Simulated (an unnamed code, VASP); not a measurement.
# Mo2C in two plane-wave programs

One calculation is typed for both programs; each brings its own data sets. How far apart do they land? The cell is taken from a series of runs on this material, whose earlier steps may have relaxed, scaled, displaced or heated it; both programs get it as it stands.

Calculated with the unnamed code; plane waves, with VASP 6.6.1 beside it; PBEsol.

**1. Set-up**

The cell holds 3 atoms: 1 C and 2 Mo. Cell: a = 3.019 Å, b = 2.975 Å, c = 28.600 Å, α = 90.0°, β = 90.0°, γ = 120.5°. Vacuum lies along c.

As a file:

```xyz
3
Lattice="3.0191 0.0000 0.0000 -1.5095 2.5633 0.0000 0.0000 0.0000 28.6000" Properties=species:S:1:pos:R:3
C     0.0000    0.0000   10.0000
Mo    0.0000    1.7085   11.1419
Mo    1.5095    0.8548    8.8581
```

**2. VASP: zone-centre phonons, PBEsol**

Second derivatives magnify differences that forces hide, and they need a tight electronic threshold.

Lines of VASP's logs that name or quote its potential files are left out.

File INCAR:

```
SYSTEM = Mo2C
PREC = Accurate
ENCUT = 600
EDIFF = 1E-08
NELM = 120
ISMEAR = 1
SIGMA = 0.2
LREAL = .FALSE.
ALGO = Normal
GGA = PS
NBANDS = 22
LASPH = .TRUE.
LORBIT = 11
LWAVE = .FALSE.
LCHARG = .FALSE.
ISIF = 2
LDIPOL = .TRUE.
IDIPOL = 3
DIPOL = 0.5 0.5 0.35
LVHAR = .TRUE.
IBRION = 8
GGA_COMPAT = .FALSE.
NELMDL = -8
KPAR = 2
```

File POSCAR:

```
Mo2C
1.0
    3.0190969056      0.0000000000      0.0000000000
   -1.5095484528      2.5633476634      0.0000000000
    0.0000000000      0.0000000000     28.6000000000
C Mo
1 2
Direct
    0.0000000000      0.0000000000      0.3496503497
    0.3332650234      0.6665300469      0.3895777271
    0.6667349766      0.3334699531      0.3097229723
```

File KPOINTS:

```
Automatic mesh
0
Gamma
18 18 1
0 0 0
```

The projector-augmented-wave data sets are C and Mo_sv (PBE family, release 64).

Command:

```console
$ mpirun -np 2 vasp_std
```

Numbers of over 12 decimals in the logs are rounded to 6 here.

Output:

```text
[banner, memory and clock lines left out]
running    2 mpi-ranks, on    1 nodes
 distrk:  each k-point on    1 cores,    2 groups
 distr:  one band on    1 cores,    1 groups

 POSCAR found type information on POSCAR C Mo
 POSCAR found :  2 types and       3 ions
|                                                                             |
|               ----> ADVICE to this user running VASP <----                  |
|                                                                             |
|     You enforced a specific xc type in the INCAR file but a different       |
|     [... a line on the potential file left out ...]
|     I HOPE YOU KNOW WHAT YOU ARE DOING!                                     |
|                                                                             |

 LDA part: xc-table for (Slater+PW92), standard interpolation
 POSCAR, INCAR and KPOINTS ok, starting setup
 FFT: planning ... GRIDC
 FFT: planning ... GRID_SOFT
 FFT: planning ... GRID
 WAVECAR not read
 entering main loop
       N       E                     dE             d eps       ncg     rms          rms(c)
DAV:   1     0.285955212854E+03    0.28596E+03   -0.19048E+04  5356   0.130E+03
DAV:   2    -0.198200242830E+02   -0.30578E+03   -0.29568E+03  5346   0.335E+02
DAV:   3    -0.354105660364E+02   -0.15591E+02   -0.14970E+02  5024   0.686E+01
DAV:   4    -0.359274050526E+02   -0.51684E+00   -0.50561E+00  5184   0.113E+01
DAV:   5    -0.359418901934E+02   -0.14485E-01   -0.14456E-01  4968   0.165E+00
DAV:   6    -0.359425562078E+02   -0.66601E-03   -0.66589E-03  5528   0.293E-01
DAV:   7    -0.359425626904E+02   -0.64826E-05   -0.64825E-05  5004   0.302E-02
DAV:   8    -0.359425629321E+02   -0.24174E-06   -0.24156E-06  5568   0.428E-03    0.375E+01
DAV:   9    -0.308623876225E+02    0.50802E+01   -0.27393E+01  4376   0.340E+01    0.695E+00
DAV:  10    -0.306902466877E+02    0.17214E+00   -0.11998E+00  4670   0.822E+00    0.474E+00
DAV:  11    -0.306441234716E+02    0.46123E-01   -0.19032E-01  4898   0.243E+00    0.460E-01
DAV:  12    -0.306403315187E+02    0.37920E-02   -0.17121E-02  4836   0.692E-01    0.205E-01
DAV:  13    -0.306401222306E+02    0.20929E-03   -0.19228E-03  4984   0.339E-01    0.841E-02
DAV:  14    -0.306404030054E+02   -0.28077E-03   -0.18849E-04  5272   0.634E-02    0.447E-02
[...]
DAV:  21    -0.306418173901E+02   -0.61542E-05   -0.72307E-08  4536   0.932E-04    0.632E-04
DAV:  22    -0.306418364962E+02   -0.19106E-04   -0.89413E-07  3912   0.162E-03    0.412E-04
DAV:  23    -0.306418425659E+02   -0.60697E-05   -0.23514E-07  3978   0.107E-03    0.388E-04
DAV:  24    -0.306418446998E+02   -0.21339E-05   -0.63724E-08  3992   0.647E-04    0.633E-05
DAV:  25    -0.306418452423E+02   -0.54244E-06   -0.11728E-08  3428   0.231E-04    0.253E-05
DAV:  26    -0.306418453700E+02   -0.12768E-06   -0.19827E-09  3168   0.112E-04    0.138E-05
DAV:  27    -0.306418454015E+02   -0.31569E-07   -0.35845E-10  3006   0.706E-05    0.977E-06
DAV:  28    -0.306418454037E+02   -0.22155E-08    0.33845E-10  2998   0.394E-05
   1 F= -.30641845E+02 E0= -.30641408E+02  d E =-.131312E-02
 Linear response reoptimize wavefunctions to high precision
DAV:   1    -0.306418454030E+02    0.74124E-09    0.39767E-10  2914   0.254E-05
DAV:   2    -0.306418454030E+02    0.21828E-10    0.44449E-10  3004   0.890E-06
 Linear response DOF=           6
 Linear response progress:
  Degree of freedom:   1/  6
       N       E                     dE             d eps       ncg     rms          rms(c)
RMM:   1    -0.127273087770E+00   -0.12727E+00    0.12128E-02  8672   0.186E+00
RMM:   2    -0.116188254355E+00    0.11085E-01   -0.12464E-02  6163   0.463E-01    0.304E-01
RMM:   3    -0.116558453042E+00   -0.37020E-03   -0.17199E-03  6217   0.189E-01    0.163E-01
RMM:   4    -0.117450883250E+00   -0.89243E-03   -0.80672E-04  6360   0.137E-01    0.198E-02
RMM:   5    -0.117324517970E+00    0.12637E-03   -0.47747E-05  6597   0.376E-02    0.469E-03
RMM:   6    -0.117318961220E+00    0.55568E-05   -0.54959E-06  7420   0.917E-03    0.191E-03
RMM:   7    -0.117311998038E+00    0.69632E-05   -0.35839E-07  6445   0.247E-03    0.389E-04
RMM:   8    -0.117317247870E+00   -0.52498E-05   -0.60397E-08  7227   0.963E-04    0.166E-04
RMM:   9    -0.117317568317E+00   -0.32045E-06    0.95679E-10  7274   0.292E-04    0.251E-05
[...]
RMM:  13    -0.117511642460E+00   -0.11724E-07   -0.21542E-09  6793   0.134E-05    0.276E-06
RMM:  14    -0.117511631624E+00    0.10835E-07   -0.66505E-10  6579   0.623E-06    0.128E-06
RMM:  15    -0.117511629402E+00    0.22226E-08   -0.11549E-09  6142   0.301E-06    0.888E-07
 first order change of Fermi-energy   0.22667E-02
 force on displaced ion       1 direction 2 :   0.000 -18.356  -0.872
 Linear response progress:
  Degree of freedom:   3/  6
       N       E                     dE             d eps       ncg     rms          rms(c)
RMM:   1    -0.159424924698E+00   -0.15942E+00   -0.56740E-02 11016   0.216E+00
RMM:   2    -0.147593720945E+00    0.11831E-01   -0.15080E-02  6323   0.639E-01    0.799E-01
RMM:   3    -0.207326023384E+00   -0.59732E-01   -0.74598E-02  7647   0.101E+00    0.137E+00
RMM:   4    -0.140782305841E+00    0.66544E-01   -0.59928E-02  7424   0.102E+00    0.571E-01
RMM:   5    -0.140894953554E+00   -0.11265E-03   -0.12286E-03  6139   0.181E-01    0.335E-01
[...]
RMM:   2    -0.553586115159E+00    0.20744E+00   -0.30716E-01 10463   0.398E+00    0.217E-01
RMM:   3    -0.552491072912E+00    0.10950E-02   -0.11209E-02 14556   0.614E-01    0.127E-01
RMM:   4    -0.551108858065E+00    0.13822E-02   -0.18291E-03 15605   0.227E-01    0.388E-02
RMM:   5    -0.551017689978E+00    0.91168E-04   -0.30106E-04 16602   0.780E-02    0.200E-02
RMM:   6    -0.551044862749E+00   -0.27173E-04   -0.16914E-04 15079   0.345E-02    0.104E-02
RMM:   7    -0.551138423529E+00   -0.93561E-04   -0.15903E-04 14351   0.198E-02    0.290E-03
RMM:   8    -0.551221557826E+00   -0.83134E-04   -0.10972E-04 14395   0.114E-02    0.993E-04
RMM:   9    -0.551222027588E+00   -0.46976E-06   -0.59744E-05 15749   0.486E-03    0.260E-04
RMM:  10    -0.551222709132E+00   -0.68154E-06   -0.38443E-05 17156   0.257E-03    0.152E-04
RMM:  11    -0.551221716774E+00    0.99236E-06   -0.24743E-05 15283   0.151E-03    0.748E-05
RMM:  12    -0.551222595093E+00   -0.87832E-06   -0.15696E-05 15470   0.983E-04    0.414E-05
RMM:  13    -0.551223809368E+00   -0.12143E-05   -0.97923E-06 15733   0.643E-04    0.211E-05
RMM:  14    -0.551224357068E+00   -0.54770E-06   -0.59546E-06 16006   0.408E-04    0.132E-05
[...]
RMM:  19    -0.551225060777E+00   -0.12791E-06   -0.64458E-07 15696   0.591E-05    0.112E-06
RMM:  20    -0.551225110915E+00   -0.50138E-07   -0.41325E-07 16755   0.391E-05    0.487E-07
RMM:  21    -0.551225089752E+00    0.21162E-07   -0.27637E-07 13893   0.268E-05    0.167E-06
RMM:  22    -0.551225122296E+00   -0.32544E-07   -0.19913E-07 15087   0.206E-05    0.607E-07
RMM:  23    -0.551225134250E+00   -0.11954E-07   -0.12795E-07 14666   0.152E-05    0.363E-07
RMM:  24    -0.551225158907E+00   -0.24657E-07   -0.89249E-08 15235   0.127E-05    0.825E-07
RMM:  25    -0.551225135578E+00    0.23329E-07   -0.59428E-08 12683   0.104E-05    0.818E-07
RMM:  26    -0.551225139780E+00   -0.42027E-08   -0.46776E-08  9564   0.798E-06    0.732E-07
 first order change of Fermi-energy  -0.78682E-03
 force on displaced ion       2 direction 1 :  -8.513   0.027   0.003
 Linear response progress:
  Degree of freedom:   5/  6
       N       E                     dE             d eps       ncg     rms          rms(c)
RMM:   1    -0.758184109751E+00   -0.75818E+00    0.37549E+00  4103   0.208E+01
RMM:   2    -0.550849751343E+00    0.20733E+00   -0.30898E-01  5828   0.399E+00    0.222E-01
RMM:   3    -0.549689649287E+00    0.11601E-02   -0.11300E-02  8004   0.622E-01    0.130E-01
[... 3 lines left out ...]
RMM:   7    -0.548301128268E+00   -0.96598E-04   -0.30583E-05  8438   0.242E-02    0.291E-03
RMM:   8    -0.548333421277E+00   -0.32293E-04    0.13894E-06  8488   0.785E-03    0.190E-03
RMM:   9    -0.548386449550E+00   -0.53028E-04   -0.84040E-06  7460   0.531E-03    0.658E-04
RMM:  10    -0.548379941692E+00    0.65079E-05   -0.45536E-06  8178   0.231E-03    0.297E-04
RMM:  11    -0.548377897235E+00    0.20445E-05   -0.26361E-06  8934   0.124E-03    0.861E-05
RMM:  12    -0.548377776123E+00    0.12111E-06   -0.16011E-06  8714   0.681E-04    0.556E-05
RMM:  13    -0.548378437910E+00   -0.66179E-06   -0.97492E-07  8424   0.426E-04    0.306E-05
RMM:  14    -0.548379195394E+00   -0.75748E-06   -0.60283E-07  8407   0.279E-04    0.116E-05
RMM:  15    -0.548379621304E+00   -0.42591E-06   -0.36780E-07  8682   0.176E-04    0.563E-06
RMM:  16    -0.548379606797E+00    0.14507E-07   -0.19770E-07  9132   0.104E-04    0.305E-06
RMM:  17    -0.548379811821E+00   -0.20502E-06   -0.14219E-07  7858   0.771E-05    0.515E-06
RMM:  18    -0.548379703481E+00    0.10834E-06   -0.84375E-08  7592   0.474E-05    0.918E-07
RMM:  19    -0.548379727049E+00   -0.23568E-07   -0.53962E-08  8466   0.307E-05    0.745E-07
RMM:  20    -0.548379734653E+00   -0.76041E-08   -0.33066E-08  7629   0.218E-05    0.542E-07
 first order change of Fermi-energy  -0.32260E-01
 force on displaced ion       2 direction 2 :  -0.000  -9.877  -0.020
 Linear response progress:
  Degree of freedom:   6/  6
       N       E                     dE             d eps       ncg     rms          rms(c)
RMM:   1    -0.106015067423E+01   -0.10602E+01    0.37785E+00  4934   0.206E+01
RMM:   2    -0.879438387715E+00    0.18071E+00   -0.30686E-01  6011   0.408E+00    0.153E+00
RMM:   3    -0.184736822183E+01   -0.96793E+00   -0.11255E+00  7562   0.417E+00    0.589E+00
RMM:   4    -0.758025898085E+00    0.10893E+01   -0.44865E-01  8122   0.294E+00    0.716E-01
RMM:   5    -0.749176936264E+00    0.88490E-02   -0.60155E-02  8995   0.913E-01    0.168E-01
RMM:   6    -0.749718722982E+00   -0.54179E-03   -0.85457E-03  8659   0.385E-01    0.526E-02
RMM:   7    -0.749965034906E+00   -0.24631E-03   -0.16926E-03  9039   0.159E-01    0.223E-02
RMM:   8    -0.749990347541E+00   -0.25313E-04   -0.30862E-04  7958   0.720E-02    0.111E-02
RMM:   9    -0.750052675190E+00   -0.62328E-04   -0.18103E-04  8854   0.332E-02    0.681E-03
RMM:  10    -0.750124933021E+00   -0.72258E-04   -0.57199E-06  7832   0.180E-02    0.491E-03
RMM:  11    -0.750194603311E+00   -0.69670E-04   -0.20186E-05  8192   0.109E-02    0.179E-03
RMM:  12    -0.750213172107E+00   -0.18569E-04   -0.77580E-06  7728   0.705E-03    0.137E-03
RMM:  13    -0.750215986932E+00   -0.28148E-05   -0.61654E-06  7606   0.447E-03    0.666E-04
RMM:  14    -0.750204300959E+00    0.11686E-04   -0.59938E-07  8295   0.316E-03    0.879E-04
[...]
RMM:  20    -0.750168987862E+00   -0.10729E-05   -0.13966E-08  7871   0.148E-04    0.222E-05
RMM:  21    -0.750169607644E+00   -0.61978E-06   -0.24439E-08  7848   0.900E-05    0.182E-05
RMM:  22    -0.750170953999E+00   -0.13464E-05   -0.43838E-08  7939   0.901E-05    0.160E-05
RMM:  23    -0.750171533253E+00   -0.57925E-06   -0.21836E-08  8057   0.446E-05    0.856E-06
RMM:  24    -0.750171935227E+00   -0.40197E-06   -0.13950E-08  7438   0.253E-05    0.423E-06
RMM:  25    -0.750172010221E+00   -0.74994E-07    0.15389E-09  7696   0.196E-05    0.867E-07
RMM:  26    -0.750172035865E+00   -0.25644E-07   -0.59411E-09  7350   0.126E-05    0.783E-07
RMM:  27    -0.750172035858E+00    0.69258E-11    0.23144E-09  7106   0.849E-06    0.511E-07
 first order change of Fermi-energy  -0.84425E+00
 force on displaced ion       2 direction 3 :   0.000  -0.021 -46.489
 Linear response finished
```

From OUTCAR (step 2):

```text
ion  position               nearest neighbor table
   1  0.000  0.000  0.350-   2 2.06   3 2.06   3 2.08   2 2.08   3 2.08   2 2.08
   2  0.333  0.667  0.390-   1 2.06   1 2.08   1 2.08   3 2.85   3 2.87   3 2.87
   3  0.667  0.333  0.310-   1 2.06   1 2.08   1 2.08   2 2.85   2 2.87   2 2.87

  LATTYP: Found a base centered orthorhombic cell.
 ALAT       =     3.0190969056
 B/A-ratio  =     1.6980890270
 C/A-ratio  =     9.4730314708

 Subroutine GETGRP returns: Found  4 space group operations
 (whereof  2 operations were pure point group operations)

The static configuration has the point symmetry C_1h.
 The point group associated with its full space group is C_2h.

 Found     91 irreducible k-points:

   k-points           NKPTS =     91   k-points in BZ     NKDIM =     91   number of bands    NBANDS=     22

   dimension x,y,z NGX =    24 NGY =   24 NGZ =  240
   dimension x,y,z NGXF=    48 NGYF=   48 NGZF=  480

   ENCUT  =  600.0 eV  44.10 Ry    6.64 a.u.   6.03  5.94 57.12*2*pi/ulx,y,z

   NELECT =      32.0000    total number of electrons

 k-points in reciprocal lattice and weights: Automatic mesh
   0.00000000  0.00000000  0.00000000       0.003
   0.05555556  0.00000000  0.00000000       0.012
   0.11111111  0.00000000  0.00000000       0.012
   0.16666667 -0.00000000  0.00000000       0.012
   0.22222222 -0.00000000  0.00000000       0.012
   0.27777778  0.00000000  0.00000000       0.012
   0.33333333  0.00000000  0.00000000       0.012
   0.38888889  0.00000000  0.00000000       0.012
   0.44444444 -0.00000000  0.00000000       0.012
[...]
0.11111111  0.44444444  0.00000000       0.006
   0.00000000  0.50000000  0.00000000       0.003

 dipolmoment           0.000000      0.000000      0.000000 electrons x Angstroem

 average (electrostatic) potential at core
       1 -57.7980       2 -83.7646       3 -83.7646

  Total       -1.1802295      0.3118864      0.0372657      0.0000000     -0.0013174      0.0000000
  in kB       -8.5433159      2.2576490      0.2697547      0.0000000     -0.0095363      0.0000000
  external PRESSURE =      -2.0053041 kB  Pullay stress =       0.0000000 kB

  energy-cutoff  :      600.00
  volume of cell :      221.34
      direct lattice vectors                 reciprocal lattice vectors
     3.019096906  0.000000000  0.000000000     0.331224877  0.195057427  0.000000000
    -1.509548453  2.563347663  0.000000000     0.000000000  0.390114854  0.000000000
     0.000000000  0.000000000 28.600000000     0.000000000  0.000000000  0.034965035

 POSITION                                       TOTAL-FORCE (eV/Angst)
 -----------------------------------------------------------------------------------
      0.00000      0.00000     10.00000         0.000000     -0.000000      0.000000
     -0.00000      1.70855     11.14192         0.000000     -0.000659      0.036133
      1.50955      0.85480      8.85808         0.000000      0.000659     -0.036133
 -----------------------------------------------------------------------------------
    total drift:                               -0.000000      0.000000      0.000003

 Eigenvectors and eigenvalues of the dynamical matrix
 ----------------------------------------------------

   1 f  =   21.746303 THz   136.636051 2PiTHz  725.378585 cm-1    89.935442 meV
             X         Y         Z           dx          dy          dz
      0.000000  0.000000 10.000000     0.000000    0.186526    0.603453
     -0.000000  1.708548 11.141923    -0.000000   -0.033008   -0.547208
      1.509548  0.854799  8.858077    -0.000000   -0.033008   -0.547208

   2 f  =   19.853554 THz   124.743561 2PiTHz  662.243288 cm-1    82.107666 meV
             X         Y         Z           dx          dy          dz
      0.000000  0.000000 10.000000    -0.000000   -0.951865    0.104893
     -0.000000  1.708548 11.141923     0.000000    0.168386   -0.114550
      1.509548  0.854799  8.858077     0.000000    0.168386   -0.114550

   3 f  =   18.881930 THz   118.638668 2PiTHz  629.833404 cm-1    78.089354 meV
             X         Y         Z           dx          dy          dz
      0.000000  0.000000 10.000000    -0.970112    0.000000   -0.000000
     -0.000000  1.708548 11.141923     0.171586   -0.000000    0.000000
      1.509548  0.854799  8.858077     0.171586   -0.000000    0.000000

   4 f  =    7.233264 THz    45.447940 2PiTHz  241.275729 cm-1    29.914364 meV
             X         Y         Z           dx          dy          dz
      0.000000  0.000000 10.000000    -0.000000    0.000000   -0.000000
     -0.000000  1.708548 11.141923     0.000000    0.029298   -0.706500
      1.509548  0.854799  8.858077    -0.000000   -0.029298    0.706500

   5 f  =    5.186396 THz    32.587087 2PiTHz  172.999548 cm-1    21.449201 meV
             X         Y         Z           dx          dy          dz
      0.000000  0.000000 10.000000    -0.000000   -0.000000    0.000000
     -0.000000  1.708548 11.141923     0.000000   -0.706500   -0.029298
      1.509548  0.854799  8.858077    -0.000000    0.706500    0.029298

   6 f  =    4.730540 THz    29.722857 2PiTHz  157.793817 cm-1    19.563931 meV
             X         Y         Z           dx          dy          dz
      0.000000  0.000000 10.000000     0.000000   -0.000000    0.000000
     -0.000000  1.708548 11.141923    -0.707107   -0.000000    0.000000
      1.509548  0.854799  8.858077     0.707107    0.000000    0.000000

   7 f/i=    0.000235 THz     0.001477 2PiTHz    0.007841 cm-1     0.000972 meV
             X         Y         Z           dx          dy          dz
      0.000000  0.000000 10.000000    -0.000000    0.242700   -0.000006
     -0.000000  1.708548 11.141923    -0.000000    0.685965   -0.000017
      1.509548  0.854799  8.858077    -0.000000    0.685965   -0.000017

   8 f/i=    0.001033 THz     0.006490 2PiTHz    0.034455 cm-1     0.004272 meV
             X         Y         Z           dx          dy          dz
      0.000000  0.000000 10.000000     0.242659    0.000000   -0.000000
     -0.000000  1.708548 11.141923     0.685973    0.000000   -0.000000
      1.509548  0.854799  8.858077     0.685973    0.000000   -0.000000

   9 f/i=   17.049725 THz   107.126581 2PiTHz  568.717607 cm-1    70.511965 meV
             X         Y         Z           dx          dy          dz
      0.000000  0.000000 10.000000     0.000000    0.016084   -0.790469
     -0.000000  1.708548 11.141923     0.000000   -0.002860   -0.432945
      1.509548  0.854799  8.858077     0.000000   -0.002860   -0.432945

 ELASTIC MODULI CONTR FROM IONIC RELAXATION (kBar)
 Direction    XX          YY          ZZ          XY          YZ          ZX
 --------------------------------------------------------------------------------
 XX        -313.6675   -305.8043   -324.4218     -0.0000    -15.4066     -0.0000
 YY        -305.8043   -298.8131   -317.9928     -0.0000     -5.8831     -0.0000
 ZZ        -324.4218   -317.9928   -339.8459     -0.0000      7.1309     -0.0000
 XY          -0.0000     -0.0000     -0.0000     -4.5474     -0.0000    -26.0227
 YZ         -15.4066     -5.8831      7.1309     -0.0000   -124.4495     -0.0000
 ZX          -0.0000     -0.0000     -0.0000    -26.0227     -0.0000   -148.9157
 --------------------------------------------------------------------------------

 vacuum level on the upper side and lower side of the slab         2.920         2.920
```

Energies printed during the response cycles are not total energies of the cell. The PAW data sets were made with PBE, which is usual practice but a small mismatch for other functionals.

**Rerun: the dipole correction in a response run**

The input of VASP's phonon run in step 2 combines linear response (IBRION = 8) with the dipole correction (LDIPOL). VASP doesn't warn of that, but in this version the combination can spoil the modes that move atoms along the normal. The modes show it: a free slab can be moved in any direction at no cost, so three of them must be zero, yet only two lie within 10 cm⁻¹ of zero.

The rerun leaves the dipole correction out. Changes to INCAR:

```diff
-LDIPOL = .TRUE.
-IDIPOL = 3
-DIPOL = 0.5 0.5 0.35
-LVHAR = .TRUE.
-KPAR = 2
+KPAR = 16
```

KPAR shares the k points among the ranks. Before and after:

| run | LDIPOL |
| --- | --- |
| first run | on |
| rerun | off |
| finite displacements | on |

The modes in cm⁻¹, with imaginary ones negative and each column sorted, so that a row need not be the same vibration throughout:

| no. | first run | rerun | finite displacements |
| --- | --- | --- | --- |
| 1 | -568.7 | -0.2 | -0.1 |
| 2 | 0.0 | 0.0 | 0.0 |
| 3 | 0.0 | 0.0 | 0.0 |
| 4 | 157.8 | 157.8 | 157.7 |
| 5 | 173.0 | 173.0 | 172.8 |
| 6 | 241.3 | 241.6 | 241.5 |
| 7 | 629.8 | 629.8 | 629.7 |
| 8 | 662.2 | 643.7 | 643.7 |
| 9 | 725.4 | 676.5 | 676.6 |

Finite displacements (IBRION = 6) are an independent check, and do work with the dipole correction. Row by row, the rerun and that check differ by at most 0.3 cm⁻¹. The first run was on 2 MPI ranks of Intel Xeon Platinum 8488C (Sapphire Rapids), shared host. The new runs used another build of VASP 6.6.1, on 16 MPI ranks of AMD EPYC (Zen 4) in a virtual machine, shared host.

Row by row, the first run and the rerun differ most at no. 1 (-568.7 against -0.2 cm⁻¹), no. 8 (662.2 against 643.7 cm⁻¹) and no. 9 (725.4 against 676.5 cm⁻¹). The new values replace the first ones. The other numbers above are still those of the first settings.

(Continued in part 2 of 2.)

[Lines on the potential files, build, host, timing and source positions are cut from VASP's logs without a mark.]

[Logs are printed without paths, hosts, clocks, repeated set-up lines and the standing remarks that a program may print on its own settings, such as how far it seeks lower states.]

[Hosts, paths, dates, database ids (printed as entryN), source tags and the programs' standing remarks are cut or masked in the printed files.]

[VASP runs that did not converge can be left out without a line of their own.]
